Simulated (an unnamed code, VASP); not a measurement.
# Y3N: VASP beside the unnamed code

The input INCAR:

```
PREC = Accurate ; ENCUT = 600
EDIFF = 1E-6 ; ISMEAR = -1
SIGMA = 0.05 ; LREAL = False
LASPH = True ; NELM = 60
ALGO = Normal ; ISIF = 3
LWAVE = False ; LCHARG = False
GGA = PE ; IBRION = 2
NSW = 70 ; EDIFFG = -0.005
```

File KPOINTS:

```
regular mesh
0
Gamma
  8 8 8
```

POSCAR

```
Y3N
1.0
    4.6094638181      0.0000000000      0.0000000000
    0.0000000000      4.6094638181      0.0000000000
    0.0000000000      0.0000000000      4.6094638181
N Y
1 3
Direct
    0.0000000000      0.0000000000      0.0000000000
    0.0000000000      0.5000000000      0.5000000000
    0.5000000000      0.0000000000      0.5000000000
    0.5000000000      0.5000000000      0.0000000000
```

Input for the unnamed code:

```yaml
crystal:
  lattice:
    - [4.6094638181, 0.0, 0.0]
    - [0.0, 4.6094638181, 0.0]
    - [0.0, 0.0, 4.6094638181]
  atoms:
    - { symbol: "N", position: [0.0, 0.0, 0.0] }
    - { symbol: "Y", position: [0.0, 0.5, 0.5] }
    - { symbol: "Y", position: [0.5, 0.0, 0.5] }
    - { symbol: "Y", position: [0.5, 0.5, 0.0] }
kpoints:
  mp_grid: { grid: [8, 8, 8] }
scf:
  occupations: { method: fermi_dirac, width: 0.05 }
hamiltonian:
  xc: pbe
  pseudopotentials: { kind: paw }
output:
  forces: true
  stress: true
  write_density: true
  write_potential: true
  elf: true
  volumetric_format: npy
relax:
  f_tol: 0.005
  max_steps: 50
  cell: {}
```

Alike in both runs: task relaxation of cell and atoms; functional PBE; k mesh 8 × 8 × 8; occupations fermi-dirac, width 0.05 eV; no spin polarisation.

|  | VASP | unnamed code |
| --- | --- | --- |
| version | VASP 6.6.1 | unnamed code |
| potentials or method | VASP PAW PBE potentials, release 64 (N, Y_sv) | PAW with the unnamed code's default frozen-core files, scalar-relativistic |
| plane-wave cutoff (eV) | 600 | 420 |
| valence electrons in the cell | 38 | 38 |

|  | VASP | unnamed code | unnamed code less VASP |
| --- | --- | --- | --- |
| relaxed volume (Å³/atom) | 21.64 | 21.69 | +0.048 |
| relaxed cell length with the largest relative difference (Å) | 4.424 | 4.427 | +0.0033 |

Noted on VASP's run: too few bands were computed for a metal, which may touch its energy and stress.

Time and hardware:

- unnamed code: 22 s of wall time on 1 thread of an AMD EPYC 7R43 (Zen 3), started by `dft run input.yaml --threads 1 --pin off --max-ram 3072MiB --backend cpu --events-out ev --progress --plain --runs-dir out`.

Each time is that of a single run on a host shared with other jobs, which can slow it. The unnamed code's time covers its whole relaxation, of 7 steps. The unnamed code was a development build.

Checking the settings:

The output of the VASP run above holds a warning:

```
Your highest band is occupied at some k-points! Unless you are
performing a calculation for an insulator or semiconductor, without
unoccupied bands, you have included TOO FEW BANDS!! Please increase
the parameter NBANDS in file INCAR to ensure that the highest band
is unoccupied at all k-points. It is always recommended to include
a few unoccupied bands to accelerate the convergence of
molecular-dynamics runs (even for insulators or semiconductors),
since the presence of unoccupied bands improves wavefunction
prediction and helps to suppress 'band-crossings'.
```

With 23 bands the highest one wasn't always empty. A run without an empty band can't tell whether further states should be occupied, and if they should, its results are off.

The run was repeated with this line in the INCAR, all else as before:

```
NBANDS = 33
```

The warning no longer appears.

|  | first run | second run |
| --- | --- | --- |
| relaxed volume per atom (Å³) | 21.64 | 21.63 |
| relaxed length of the first cell vector (Å) | 4.424 | 4.423 |

Here the values hardly move, which could only be known by checking.

Both runs used VASP 6.6.1, the later one in a build with local bug fixes.
